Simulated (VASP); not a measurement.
**The (1 0 0) face of Zn2SeS in VASP**

Aim: model the (1 0 0) face of Zn2SeS by a slab and find how far its highest filled level lies below the vacuum. The start is a computed cell from the Materials Project.

Calculated with VASP 6.6.1; PBE; plane waves and PAW (Zn, S, Se).

### 1. Starting point

The cell holds 14 atoms: 7 Zn, 4 S and 3 Se. Cell: a = 3.909 Å, b = 5.522 Å, c = 26.728 Å, α = 90.0°, β = 90.0°, γ = 90.0°. It derives from Zn2SeS. the (1 0 0) slab of Zn2SeS, cut from the database cell. Vacuum lies along c.

Structure file:

```cif
data_structure
_symmetry_space_group_name_H-M 'P 1'
_symmetry_Int_Tables_number 1
_cell_length_a 3.9093
_cell_length_b 5.5221
_cell_length_c 26.7279
_cell_angle_alpha 90.000
_cell_angle_beta 90.000
_cell_angle_gamma 90.000
_cell_volume 576.99
loop_
_atom_site_label
_atom_site_type_symbol
_atom_site_fract_x
_atom_site_fract_y
_atom_site_fract_z
_atom_site_occupancy
Zn1 Zn 0.00000 0.23694 0.28061 1
Zn2 Zn 0.50000 0.76306 0.35374 1
Zn3 Zn 0.00000 0.23694 0.42687 1
Zn4 Zn 0.50000 0.76306 0.50000 1
Zn5 Zn 0.00000 0.23694 0.57313 1
Zn6 Zn 0.50000 0.76306 0.64626 1
Zn7 Zn 0.00000 0.23694 0.71939 1
S8 S 0.50000 0.00000 0.28061 1
S9 S 0.50000 0.00000 0.42687 1
S10 S 0.50000 0.00000 0.57313 1
S11 S 0.50000 0.00000 0.71939 1
Se12 Se 0.00000 0.50000 0.35374 1
Se13 Se 0.00000 0.50000 0.50000 1
Se14 Se 0.00000 0.50000 0.64626 1
```

### 2. Relaxing the slab

The free atoms relax, while those held by selective dynamics keep their cut positions.

INCAR reads:

```
SYSTEM = Zn7Se3S4
PREC = Normal
ENCUT = 300
EDIFF = 1E-05
NELM = 120
ISMEAR = 0
SIGMA = 0.05
LREAL = Auto
ALGO = Fast
GGA = PE
NBANDS = 78
LORBIT = 11
LWAVE = .FALSE.
LCHARG = .FALSE.
NCORE = 2
IBRION = 2
NSW = 40
ISIF = 2
EDIFFG = -0.03
POTIM = 0.4
MAXMIX = 40
IDIPOL = 3
LDIPOL = .TRUE.
DIPOL = 0.5 0.5 0.5
```

POSCAR reads:

```
Zn7Se3S4
1.0
    3.9092870600      0.0000000000      0.0000000000
    0.0000000000      5.5221151400      0.0000000000
    0.0000000000      0.0000000000     26.7278611800
Zn S Se
7 4 3
Selective dynamics
Direct
    0.0000000000      0.2369363700      0.2806060700  F F F
    0.5000000000      0.7630636300      0.3537373800  F F F
    0.0000000000      0.2369363700      0.4268686900  F F F
    0.5000000000      0.7630636300      0.5000000000  T T T
    0.0000000000      0.2369363700      0.5731313100  T T T
    0.5000000000      0.7630636300      0.6462626200  T T T
    0.0000000000      0.2369363700      0.7193939300  T T T
    0.5000000000      0.0000000000      0.2806060700  F F F
    0.5000000000      0.0000000000      0.4268686900  F F F
    0.5000000000      0.0000000000      0.5731313100  T T T
    0.5000000000      0.0000000000      0.7193939300  T T T
    0.0000000000      0.5000000000      0.3537373800  F F F
    0.0000000000      0.5000000000      0.5000000000  T T T
    0.0000000000      0.5000000000      0.6462626200  T T T
```

KPOINTS reads:

```
Automatic mesh
0
Gamma
4 3 1
0 0 0
```

The projector-augmented-wave data sets are Zn, S and Se (PBE family, release 64).

On the command line:

```sh
mpirun -np 2 vasp_std
```

Then come: potential and states of the slab; tunnelling image, filled states within 0.5 eV; tunnelling image, empty states within 0.5 eV; putting the energies together.

Before running: what should come out for the ionisation potential of the clean slab?

The ionisation potential is 5.67 eV at the upper face and 5.18 eV at the lower, which was held as cut. The slab's composition differs from the bulk's (Zn2SeS). The atom that ends on top (S) moved outwards by 0.22 Å.

```
ionisation potential of the clean slab : 5.67 eV
```

Semilocal band edges put the ionisation potential too low and the gap too small. The cell in the plane was kept as given and was not relaxed here. The slab has a gap, so the level below the vacuum is counted from the highest filled level.

Measured cost of this study's runs, whether or not they are used above (VASP, PBE, Zn7Se3S4, 14 atoms, k-mesh 4×3×1, cutoff 300 eV), all on 2 MPI ranks of AMD EPYC 7R43 (Zen 3), shared host:

| run | runs | wall time |
| --- | --- | --- |
| relaxation of atoms | 1 | 5.3 min |
| SCF and DOS | 1 | 78 s |
| partial density | 2 | 3.2 s each |

[Lines on the potential files, build, host, timing and source positions are cut from VASP's logs without a mark.]

[Logs are printed without paths, hosts, clocks, repeated set-up lines and the standing remarks that a program may print on its own settings, such as how far it seeks lower states.]

[Hosts, paths, dates, database ids (printed as entryN), source tags and the programs' standing remarks are cut or masked in the printed files.]

[Runs that stopped without an error message from VASP are left out.]

[In band tables of VASP the shares of atoms and orbitals are scaled to a sum of 1 inside the atoms' spheres.]
